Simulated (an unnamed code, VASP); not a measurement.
# Cross-check of TiTe2 between VASP and the unnamed code, part 2 of 2

One calculation is typed for both programs; each brings its own data sets. How far apart do they land? The cell is taken from a series of runs on this material, whose earlier steps may have relaxed, scaled, displaced or heated it; both programs get it as it stands.

VASP 6.6.1 and the unnamed code.

So far: Starting point; VASP: zone-centre phonons, PBE, pair 1.

## Step 3: unnamed code: zone-centre phonons, PBE, pair 1

Level of this step: the unnamed code beside VASP: Kohn-Sham DFT, plane waves, PBE (unnamed code).

The unnamed code runs on its PAW soft_1 files.

The same cell, functional and mesh now go to the unnamed code, which takes its cutoff from its data sets.

The input, input.yaml:

```yaml
crystal:
  lattice:
    - [3.8228259579, 0.0, 0.0]
    - [-1.9114129789, 3.3106643938, 0.0]
    - [0.0, 0.0, 31.0]
  atoms:
    - { symbol: Ti, position: [0.3333333333, 0.6666666667, 0.3225806452] }
    - { symbol: Te, position: [0.6666666667, 0.3333333333, 0.3795285613] }
    - { symbol: Te, position: [0.6666666667, 0.3333333333, 0.265632729] }
  periodic: [true, true, false]
kpoints:
  mp_grid: { grid: [12, 12, 1] }
hamiltonian:
  xc: pbe
  pseudopotentials: { kind: paw, paw: { folder: soft_1 } }
scf:
  occupations: { method: fixed }
output:
  eigenvalues: true
phonons:
  method: dfpt
```

Run with:

```sh
$ dft run input.yaml --threads 4 --pin off --max-ram 16384MiB --backend cpu --events-out ev --progress --plain --runs-dir out
```

Numbers of over 12 decimals in the logs are rounded to 6 here.

The program printed:

```text
Warning: crystal.symmetry: narrowed to the stabiliser of the run's FFT grids — unitary ops 12 → 6. A phonons.method: dfpt run fills in the rows of the dynamical matrix that it does not solve by its symmetry operations, which is exact only for operations that map its FFT grids onto themselves: filled in by any other, the frequencies could depend on the order in which like atoms are typed, or, by more than the grids' own error, on where the crystal sits among the grids' points. Excluded: 6 operations. The run can therefore solve more perturbations, solve them on more k-points, or both, and cost more. [rest of the remark cut]
Engine: dft, aarch64-unknown-linux-gnu
Pseudopotentials: kind: paw
Pseudopotential: Ti, paw, valence charge 12, recommended cutoff 420 eV (normal), soft_1/Ti.paw
Pseudopotential: Te, paw, valence charge 16, recommended cutoff 420 eV (normal), soft_1/Te.paw
Functional definition: PBE
  parameter kappa = 0.804
  parameter beta = 0.066725
  exchange = pbe_x(kappa = kappa, mu = beta*pi^2/3)
  correlation = pbe_c(beta = beta)
Crystal: 3 atoms, lattice volume = 392.339 Å³
Basis set: ecut = 420 eV, 7675 PW (Γ), exchange–correlation on 54×54×432 points (8 copies of the dense FFT grid, shifted against one another)
Bands: 27, of which v1, the nominal top of the filled ones, is band 22 counted from 1 (21 counted from 0)
Symmetry: 12 space group operations
k-points: 43 of 144 (irreducible under 2 space group operations, time reversal used)
Non-local potential: Ti, projectors of the file, l = 0: 3, l = 1: 2, l = 2: 3, l = 3: 1
Non-local potential: Te, projectors of the file, l = 0: 2, l = 1: 2, l = 2: 2, l = 3: 1
PAW form: soft (Blöchl's): semilocal exchange-correlation on the pseudo side does not see the compensation charge
PAW one-centre angular grid: Ti, 590 points (default); XC on 64 Gauss nodes
PAW one-centre angular grid: Te, 590 points (default); XC on 64 Gauss nodes
Initial density: superposition of atomic densities (neutral atoms: chi_scale 0, normalization atom)
Initial wavefunctions: pseudopotential atomic-orbital guess
Functional: x = pbe(κ = 0.804, μ = 0.219515), c = pbe(β = 0.066725)
iter 1 solved again at ethr=2.47e-3 eV; its pass at ethr=3.10e-3 eV (dr2=1.09e0 eV) is discarded
SCF iter   1: F=—  HF=-16461.738570 eV  |F-HF|=—  |Δ(HF+E_count)|=         —  Δρ=1.50e-2  dr2=1.09e0  ethr=2.47e-3  ⟨swp⟩=1.6  Hψ=7031  notcnv=0  defer=90
preconditioner: auto → Resta (q_TF=auto, 1.895 Å⁻¹)  ε∞=2.5  [insulator: Δε(μ)=0.317 eV  Ē_g=6.067 eV  n_scr=18 (ndim 8)  ℏωp=7.5 eV  f_vac=0.746  ε∞_Penn≈2.5  vacuum switching on, ρ_ref=2.7e-3 e/Å³]
SCF iter   2: F=—  HF=-16461.535309 eV  |F-HF|=—  |Δ(HF+E_count)|=   2.03e-1  Δρ=7.22e-3  dr2=1.98e-1  ethr=2.47e-3  ⟨swp⟩=3.3  Hψ=2184  notcnv=0  defer=80
SCF iter   3: F=—  HF=-16461.607485 eV  |F-HF|=—  |Δ(HF+E_count)|=   7.22e-2  Δρ=1.00e-2  dr2=8.74e-1  ethr=4.49e-4  ⟨swp⟩=4.7  Hψ=2263  notcnv=0  defer=124  recentre
SCF iter   4: F=—  HF=-16461.525668 eV  |F-HF|=—  |Δ(HF+E_count)|=   8.18e-2  Δρ=2.81e-3  dr2=4.00e-2  ethr=4.49e-4  ⟨swp⟩=4.3  Hψ=2468  notcnv=0  defer=125
SCF iter   5: F=—  HF=-16461.523803 eV  |F-HF|=—  |Δ(HF+E_count)|=   1.86e-3  Δρ=3.96e-4  dr2=5.19e-4  ethr=9.10e-5  ⟨swp⟩=3.1  Hψ=1701  notcnv=0  defer=122
SCF iter   6: F=—  HF=-16461.524018 eV  |F-HF|=—  |Δ(HF+E_count)|=   2.15e-4  Δρ=2.23e-4  dr2=3.54e-4  ethr=1.18e-6  ⟨swp⟩=3.7  Hψ=2538  notcnv=0  defer=128
SCF iter   7: F=—  HF=-16461.523997 eV  |F-HF|=—  |Δ(HF+E_count)|=   2.17e-5  Δρ=4.04e-5  dr2=8.39e-6  ethr=8.05e-7  ⟨swp⟩=2.4  Hψ=1357  notcnv=0  defer=126
SCF iter   8: F=—  HF=-16461.523994 eV  |F-HF|=—  |Δ(HF+E_count)|=   2.97e-6  Δρ=5.99e-6  dr2=2.35e-7  ethr=1.91e-8  ⟨swp⟩=3.1  Hψ=2177  notcnv=0  defer=124
SCF iter   9: F=—  HF=-16461.524057 eV  |F-HF|=—  |Δ(HF+E_count)|=   6.29e-5  Δρ=2.49e-6  dr2=1.95e-8  ethr=5.34e-10  ⟨swp⟩=3.3  Hψ=2129  notcnv=0  defer=123
SCF iter  10: F=—  HF=-16461.524057 eV  |F-HF|=—  |Δ(HF+E_count)|=   1.51e-9  Δρ=1.15e-6  dr2=9.80e-9  ethr=4.44e-11  ⟨swp⟩=3.1  Hψ=2553  notcnv=0  defer=122
SCF iter  11: F=-16461.524057 eV  HF=-16461.524057 eV  |F-HF|=1.82e-11  |Δ(HF+E_count)|=  3.64e-10  Δρ=1.40e-7  dr2=5.68e-11  ethr=1.00e-12  ⟨swp⟩=24.1  Hψ=11935  notcnv=0
SCF 1 converged in 11 iterations: F = -16461.524057 eV  dr2 = 5.68e-11
  greatest PAW one-centre occupation: 0.999 electrons in one spin orbital (limit 2), on the Ti atom at site 0 (counted from 0), in its partial waves of l = 0
DFPT response loops at Γ: preconditioner auto → none (the input reference at scf.mixing.eps_inf says where Resta's filter doesn't serve); β = 0.50; Broyden in place of MSR1
SCF converged after 11 iterations
Free energy (F): -16461.524057 eV
Harris-Foulkes:  -16461.524057 eV  (|F-HF|=1.82e-11)
Internal energy: -16461.524057 eV  (E = F + TS)
E sigma→0 (E₀):  -16461.524057 eV
Fermi energy:    -5.488942 eV
--- Per-component energies (eV) ---
  E_band       = -1333.558651
  E_kinetic    = 622.349978
  E_local      = -86196.854451  (includes V_loc(G=0)·N_el)
  E_nonlocal   = 193.320563
  E_hartree    = 42681.148520
  E_xc         = -359.573809
  E_vxc        = -347.268897  (∫ρ·V_xc dr)
  E_paw        = -10385.668845  (= ΣΔE_a)
  E_vpaw       = -967.402384  (= ΣTr[D̂ρ^β])
  E_aug_tail   = 0.000107  (compensation charges beyond the density's cutoff)
  E_ewald      = 36983.753880
  E_smearing   = -0.000000  (= −TS)
  E_closure    = 0.000000  (closes the sum)
  Σ components = -16461.524057   (vs F -16461.524057, Δ=0.00e0)
--- Band table (eV; the first three rows and the last of 43) ---
  k-point 0: bands = [... 18 lower, -6.2355, -6.1160, -5.4889, -5.4889, -4.4365, -2.7421, -2.7421, -2.6054, ... 1 higher]
  k-point 1: bands = [... 18 lower, -6.2081, -6.1938, -5.5936, -5.5464, -4.4785, -2.9920, -2.8977, -2.7390, ... 1 higher]
  k-point 2: bands = [... 18 lower, -6.5033, -6.1342, -5.8494, -5.7281, -4.6352, -3.2888, -3.2633, -3.0523, ... 1 higher]
  k-point 42: bands = [... 18 lower, -7.9021, -7.4027, -7.2115, -5.8781, -4.8248, -3.7527, -3.5273, -3.0629, ... 1 higher]
--- Phonons (Γ-DFPT): 6 representative perturbations + reference, on 43 of 144 k-points (Σ response iterations 25) ---
  ASR residual: 9.884e-5 → 0.000e0 eV/Å²; symmetrization residual: 4.077e-5 eV/Å²
  The last average, over the group as it would stand without the narrowing to the FFT grids, took up to 2.301e-6 eV/Å² of the zone centre's force constants
  ASR residual per site (eV/Å²): 6.01e-5 9.74e-5 9.88e-5
  Γ frequencies (cm⁻¹): 0.00 0.00 0.00 52.06 52.06 146.08 193.40 193.40 241.89
  non-analytic LO–TO correction: not included (Born effective charges unavailable; polar crystals: no LO–TO splitting at Γ)
```

Run time: 95 s. Hardware: 4 threads of Arm Neoverse V1, shared host; peak memory 1.8 GiB.

In the SCF lines HF is the Harris–Foulkes energy and dr2 the Hartree energy of the density residual, in eV; the loop may stop once dr2 is under the threshold and the program's other checks hold. Hψ counts applications of the Hamiltonian.

## Step 4: Comparison

Known differences besides the potentials themselves: fixed occupations in the unnamed code, narrow Gaussian smearing in VASP; the unnamed code cuts the interaction across the vacuum, VASP repeats the sheet with a dipole correction (LDIPOL); the data sets hold 44 valence electrons in the unnamed code (on its PAW soft_1 files) and 24 in VASP; the cutoff is 420 eV in the unnamed code and 500 eV in VASP. Total energies have different zeros and are not compared.

Compared:

| quantity | unnamed code | VASP | difference |
| --- | --- | --- | --- |
| frequency 9 of the sorted lists (cm⁻¹) | 241.9 | 370.2 | -128.3 |

That frequency is where the two lists differ most. Here are all the zone-centre modes by rising frequency (cm⁻¹; imaginary ones negative). Three are rigid translations and should lie at zero:

| program | modes |
| --- | --- |
| unnamed code | 0.0, 0.0, 0.0, 52.1, 52.1, 146.1, 193.4, 193.4, 241.9 |
| VASP | -98.4, -0.2, -0.2, 51.9, 51.9, 146.3, 194.0, 194.0, 370.2 |

Not compared: the zone-centre modes one by one (VASP has an acoustic mode far from zero). Where the cell holds vacuum, a pressure given here is an average over it and none of the material.

## Step 5: VASP: zone-centre phonons, PBE, pair 2

Second derivatives magnify differences that forces hide, and they need a tight electronic threshold.

The input, INCAR:

```
SYSTEM = TiTe2
PREC = Accurate
ENCUT = 500
EDIFF = 1E-08
NELM = 120
ISMEAR = 0
SIGMA = 0.01
LREAL = .FALSE.
ALGO = Normal
GGA = PE
NBANDS = 18
LASPH = .TRUE.
LORBIT = 11
LWAVE = .FALSE.
LCHARG = .FALSE.
ISIF = 2
LDIPOL = .TRUE.
IDIPOL = 3
DIPOL = 0.5 0.5 0.323
LVHAR = .TRUE.
IBRION = 8
GGA_COMPAT = .FALSE.
EFERMI = MIDGAP
NELMDL = -8
KPAR = 2
```

The input, POSCAR:

```
TiTe2
1.0
    3.8977833297      0.0000000000      0.0000000000
   -1.9488916648      3.2457494057      0.0000000000
    0.0000000000      0.0000000000     31.0000000000
Ti Te
1 2
Direct
    0.3307326426      0.6614652853      0.3225806452
    0.6679670120      0.3359340240      0.3795320033
    0.6679670120      0.3359340240      0.2656292871
```

The input, KPOINTS:

```
Automatic mesh
0
Gamma
12 12 1
0 0 0
```

The projector-augmented-wave data sets are Ti_sv and Te (PBE family, release 64).

Run with:

```sh
$ mpirun -np 2 vasp_std
```

The program printed:

```text
[... set-up lines as in an earlier step ...]
 entering main loop
       N       E                     dE             d eps       ncg     rms          rms(c)
DAV:   1     0.147449132506E+03    0.14745E+03   -0.98421E+03  1892   0.932E+02
DAV:   2     0.178744542957E+01   -0.14566E+03   -0.14322E+03  2046   0.217E+02
DAV:   3    -0.172473018607E+02   -0.19035E+02   -0.18825E+02  2910   0.715E+01
DAV:   4    -0.182811992792E+02   -0.10339E+01   -0.10289E+01  2118   0.166E+01
[...]
DAV:  31    -0.158496631191E+02   -0.71268E-07   -0.45230E-11  1200   0.187E-04    0.190E-05
DAV:  32    -0.158496631304E+02   -0.11237E-07    0.82579E-10   918   0.497E-05    0.217E-05
DAV:  33    -0.158496631357E+02   -0.53351E-08    0.86703E-10   890   0.316E-05
   1 F= -.15849663E+02 E0= -.15849663E+02  d E =-.171168E-56
 Linear response reoptimize wavefunctions to high precision
DAV:   1    -0.158496631382E+02   -0.24843E-08    0.88423E-10  1004   0.265E-05
DAV:   2    -0.158496631381E+02    0.10004E-09    0.90021E-10   888   0.825E-06
[...]
RMM:  14    -0.419903060203E-01   -0.30570E-07   -0.19751E-07  4140   0.996E-05    0.683E-06
RMM:  15    -0.419903054828E-01    0.53750E-09    0.11061E-07  3980   0.586E-05    0.550E-06
RMM:  16    -0.419902983276E-01    0.71552E-08   -0.86646E-08  4075   0.325E-05    0.440E-06
 first order change of Fermi-energy   0.44773E+00
 force on displaced ion       2 direction 2 :  -0.000  -1.832  -0.223
 Linear response progress:
  Degree of freedom:   6/  6
       N       E                     dE             d eps       ncg     rms          rms(c)
RMM:   1    -0.105292397587E+00   -0.10529E+00   -0.82058E-02  3341   0.207E+00
RMM:   2    -0.778943299076E-01    0.27398E-01   -0.16638E-02  3278   0.526E-01    0.257E-01
RMM:   3    -0.747424570373E-01    0.31519E-02   -0.15286E-02  3206   0.441E-01    0.203E-01
RMM:   4    -0.726568591789E-01    0.20856E-02   -0.20599E-03  2870   0.285E-01    0.876E-02
[...]
RMM:  26    -0.729105183422E-01   -0.25740E-07   -0.30492E-09  2931   0.244E-06    0.459E-07
RMM:  27    -0.729105303300E-01   -0.11988E-07   -0.40292E-09  2517   0.170E-06    0.181E-07
RMM:  28    -0.729105364536E-01   -0.61236E-08   -0.21155E-09  1982   0.125E-06    0.722E-08
 first order change of Fermi-energy   0.65988E+00
 force on displaced ion       2 direction 3 :  -0.000  -0.200  -3.480
 Linear response finished
```

OUTCAR, selected parts (step 5):

```text
  Total       -1.5871169     -0.5696799      0.0394576     -0.0000000      0.0000000      0.0000000
  in kB       -6.4837328     -2.3272720      0.1611931     -0.0000000      0.0000000      0.0000000
  external PRESSURE =      -2.8832706 kB  Pullay stress =       0.0000000 kB

 POSITION                                       TOTAL-FORCE (eV/Angst)
 -----------------------------------------------------------------------------------
     -0.00000      2.14695     10.00000        -0.000000     -0.001651      0.000000
      1.94889      1.09036     11.76549         0.000000      0.000826      0.014794
      1.94889      1.09036      8.23451         0.000000      0.000826     -0.014794
 -----------------------------------------------------------------------------------
    total drift:                                0.000001      0.000538     -0.000054

[... 2 further parts left out ...]
```

## Step 6: unnamed code: zone-centre phonons, PBE, pair 2

The same cell, functional, mesh and smearing now go to the unnamed code, which takes its cutoff from its data sets.

The cell is taken from a series of runs on this material, whose earlier steps may have relaxed, scaled, displaced or heated it; both programs get it as it stands.

input.yaml, the sections that differ from step 3:

```yaml
crystal:
  lattice:
    - [3.8977833297, 0.0, 0.0]
    - [-1.9488916648, 3.2457494057, 0.0]
    - [0.0, 0.0, 31.0]
  atoms:
    - { symbol: Ti, position: [0.3307326426, 0.6614652853, 0.3225806452] }
    - { symbol: Te, position: [0.667967012, 0.335934024, 0.3795320033] }
    - { symbol: Te, position: [0.667967012, 0.335934024, 0.2656292871] }
  periodic: [true, true, false]
scf:
  occupations: { method: gaussian, width: 0.01 }
# kpoints, hamiltonian, output, phonons: as in step 3
```

Run with:

```sh
$ dft run input.yaml --threads 4 --pin off --max-ram 16384MiB --backend cpu --events-out ev --progress --plain --runs-dir out
```

The program printed:

```text
[...]
Crystal: 3 atoms, lattice volume = 392.188 Å³
Basis set: ecut = 420 eV, 7703 PW (Γ), exchange–correlation on 54×54×432 points (8 copies of the dense FFT grid, shifted against one another)
Bands: 27, of which v1, the nominal top of the filled ones, is band 22 counted from 1 (21 counted from 0)
Symmetry: 4 space group operations
[...]
k-point 2: bands = [... 18 lower, -6.4469, -6.2540, -5.9760, -5.6672, -4.6030, -3.2757, -3.2092, -3.1742, ... 1 higher]
  k-point 42: bands = [... 18 lower, -7.9327, -7.4428, -7.2027, -5.9224, -4.7769, -3.8398, -3.5101, -3.0417, ... 1 higher]
[...]
ASR residual: 4.116e-5 → 0.000e0 eV/Å²; symmetrization residual: 3.650e-5 eV/Å²
[...]
ASR residual per site (eV/Å²): 4.12e-5 2.98e-5 2.77e-5
  Γ frequencies (cm⁻¹): 0.00 0.00 0.00 48.10 54.61 145.64 186.46 197.15 241.63
[...]
[key lines of the parts left out:]
SCF converged after 13 iterations
Free energy (F): -16461.514237 eV
Fermi energy:    -5.281661 eV
```

Wall time 2.5 min (4 threads of Arm Neoverse V1, shared host); peak memory 1.8 GiB.

## Step 7: Comparison

What differs besides the data sets and the points named for the pairs above, as far as they apply: the data sets hold 44 valence electrons in the unnamed code (on its PAW soft_1 files) and 24 in VASP. Total energies have different zeros and are not compared.

The two programs side by side:

| quantity | unnamed code | VASP | difference |
| --- | --- | --- | --- |
| frequency 9 of the sorted lists (cm⁻¹) | 241.6 | 369.9 | -128.3 |

That frequency is where the two lists differ most. Here are all the zone-centre modes by rising frequency (cm⁻¹; imaginary ones negative). Three are rigid translations and should lie at zero:

| program | modes |
| --- | --- |
| unnamed code | 0.0, 0.0, 0.0, 48.1, 54.6, 145.6, 186.5, 197.2, 241.6 |
| VASP | -98.7, -0.1, 0.0, 48.1, 54.4, 145.9, 186.7, 197.2, 369.9 |

Not compared: the zone-centre modes one by one (VASP has an acoustic mode far from zero). Where the cell holds vacuum, a pressure given here is an average over it and none of the material.

## Step 8: Summary of results

```
difference in frequency 9 of the sorted lists (zone-centre phonons, PBE, pair 1) : -128 cm⁻¹
difference in frequency 9 of the sorted lists (zone-centre phonons, PBE, pair 2) : -128 cm⁻¹
```

The difference in frequency 9 of the sorted lists is -128 cm⁻¹ (zone-centre phonons, PBE, pair 1). The data sets hold unlike numbers of valence electrons (44 in the unnamed code and 24 in VASP), so part of the differences may come from the potentials. What causes the difference of the zone-centre phonons, PBE, pair 1 pair stays open here. What causes the difference of the zone-centre phonons, PBE, pair 2 pair stays open here. Such differences can come from data sets, numerical settings and the points named under the comparisons, not from the functional's error against experiment.

## Rerun: the dipole correction in a response run

The input of VASP's phonon run in step 5 combines linear response (IBRION = 8) with the dipole correction (LDIPOL). VASP doesn't warn of that, but in this version the combination can spoil the modes that move atoms along the normal. The modes show it: a free slab can be moved in any direction at no cost, so three of them must be zero, yet only two lie within 10 cm⁻¹ of zero.

The rerun leaves the dipole correction out. Changes to INCAR:

```diff
-LDIPOL = .TRUE.
-IDIPOL = 3
-DIPOL = 0.5 0.5 0.323
-LVHAR = .TRUE.
-KPAR = 2
+KPAR = 8
```

KPAR shares the k points among the ranks. The runs of the test:

| run | LDIPOL |
| --- | --- |
| first run | on |
| rerun | off |
| finite displacements | on |

The modes in cm⁻¹, with imaginary ones negative and each column sorted, so that a row need not be the same vibration throughout:

| no. | first run | rerun | finite displacements | unnamed code, unchanged |
| --- | --- | --- | --- | --- |
| 1 | -98.7 | -0.1 | -0.1 | 0.0 |
| 2 | -0.1 | -0.1 | 0.0 | 0.0 |
| 3 | 0.0 | -0.1 | 0.0 | 0.0 |
| 4 | 48.1 | 47.8 | 47.8 | 48.1 |
| 5 | 54.4 | 54.4 | 54.3 | 54.6 |
| 6 | 145.9 | 145.9 | 145.9 | 145.6 |
| 7 | 186.7 | 186.6 | 186.8 | 186.5 |
| 8 | 197.2 | 197.2 | 197.3 | 197.2 |
| 9 | 369.9 | 242.1 | 241.4 | 241.6 |

Finite displacements (IBRION = 6) are an independent check, and do work with the dipole correction. Row by row, the rerun and that check differ by at most 0.8 cm⁻¹. Differences are taken before rounding. The first run was on 2 MPI ranks of Intel Xeon 6975P-C (Granite Rapids), shared host. The new runs used another build of VASP 6.6.1, on 8 MPI ranks of AMD EPYC (Zen 3) in a virtual machine, shared host.

Other runs of this study shared this setting, and were rerun too (modes are numbered from the lowest):

| run | quantity | first | rerun |
| --- | --- | --- | --- |
| PBE phonon run, first cell vector 3.823 Å | mode 1 (cm⁻¹) | -98.4 | -0.1 |
|  | mode 9 (cm⁻¹) | 370.2 | 242.8 |

Row by row, the first run and the rerun differ most at no. 1 (-98.7 against -0.1 cm⁻¹) and no. 9 (369.9 against 242.1 cm⁻¹). Row by row, the rerun and the unnamed code differ by at most 0.6 cm⁻¹. These values supersede the first ones. Other numbers and conclusions above still rest on the first settings, and may be off too.

[Lines on the potential files, build, host, timing and source positions are cut from VASP's logs without a mark.]

[Logs are printed without paths, hosts, clocks, repeated set-up lines and the standing remarks that a program may print on its own settings, such as how far it seeks lower states.]

[Hosts, paths, dates, database ids (printed as entryN), source tags and the programs' standing remarks are cut or masked in the printed files.]

[VASP runs that did not converge can be left out without a line of their own.]
